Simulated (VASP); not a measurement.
Runs of VASP 6.6.1 on Ir5Ru. The structure is that of space group P-3m1 (No. 164), or close to it. The cells are those of the table. 

| task | cell | cutoff (eV) | gap on the mesh (eV) | pressure (GPa) | largest force (eV/Å) |
| --- | --- | --- | --- | --- | --- |
| single point | a = 2.672, b = 2.672, c = 13.113 Å, angles 90.0, 90.0, 120.0°, 6 atoms | 520 | none | (b) | 0.02 |
| single point | a = 2.754, b = 2.754, c = 13.522 Å, angles 90.0, 90.0, 120.0°, 6 atoms | 520 | none | -9.1 | 0.01 |
| single point | a = 2.781, b = 2.781, c = 13.654 Å, angles 90.0, 90.0, 120.0°, 6 atoms | 520 | none | -16.9 | 0.02 |
| single point | a = 2.700, b = 2.700, c = 13.253 Å, angles 90.0, 90.0, 120.0°, 6 atoms | 520 | none | (a) | 0.03 |
| relaxation of shape and atoms at fixed volume | relaxed from a = 2.781, b = 2.781, c = 13.652 Å, angles 90.0, 90.0, 120.0°, 6 atoms | 600 | - | -16.9 | 0.01 |
| single point | a = 2.727, b = 2.727, c = 13.389 Å, angles 90.0, 90.0, 120.0°, 6 atoms | 520 | none | 0.4 | 0.02 |
| single point | a = 2.815, b = 2.815, c = 13.827 Å, angles 90.0, 90.0, 120.0°, 6 atoms | 520 | none | -25.3 | 0.01 |

Alike in all rows: level PBE; potentials or basis VASP PAW PBE potentials, release 64 (Ru_pv, Ir); no spin polarisation; k mesh 18 × 18 × 4; smearing gaussian 0.1 eV.

Task: Estimate the missing entries.

Result: (a) 11.8; (b) 25.5.

Caveats: spin-orbit coupling is left out, which moves the levels of the heavy elements; the cell stands under tension (at least some runs); the cell stands under pressure (at least some runs); the highest band isn't always empty, so the run may have too few bands (at least some runs).

A k mesh can miss the band edges, and the runs leave out spin-orbit coupling on Ir, Ru.

A gap of «none» marks levels without a gap at the run's occupations.

Wall-clock times with 6 atoms in the input: PBE single point (6 runs), 5.7 to 18 min each; PBE cell relaxation, 47 min. They ran on one MPI rank of various AMD EPYC and Intel Xeon processors. Launch command: `mpirun -np 1 vasp_std > vasp.out`. Each time covers all that its run computed. The hosts were shared with other jobs, which can slow a run.

Follow-up:

The output of one of the VASP runs behind these results (Ir5Ru, PBE, 18×18×4 mesh) holds a warning:

```
Your highest band is occupied at some k-points! Unless you are
performing a calculation for an insulator or semiconductor, without
unoccupied bands, you have included TOO FEW BANDS!! Please increase
the parameter NBANDS in file INCAR to ensure that the highest band
is unoccupied at all k-points. It is always recommended to include
a few unoccupied bands to accelerate the convergence of
molecular-dynamics runs (even for insulators or semiconductors),
since the presence of unoccupied bands improves wavefunction
prediction and helps to suppress 'band-crossings'.
```

With 35 bands the highest one wasn't always empty. A run without an empty band can't tell whether further states should be occupied, and if they should, its results are off.

The run was repeated with this line in the INCAR, all else as before:

```
NBANDS = 49
```

The warning no longer appears.

|  | first run | second run |
| --- | --- | --- |
| relaxed length of the first cell vector (Å) | 2.781 | 2.781 |

Here the values hardly move, which could only be known by checking.

Both runs used VASP 6.6.1, the later one in a build with local bug fixes. The second took 12 min on one core of an Intel Xeon 6975P-C, on a shared host.
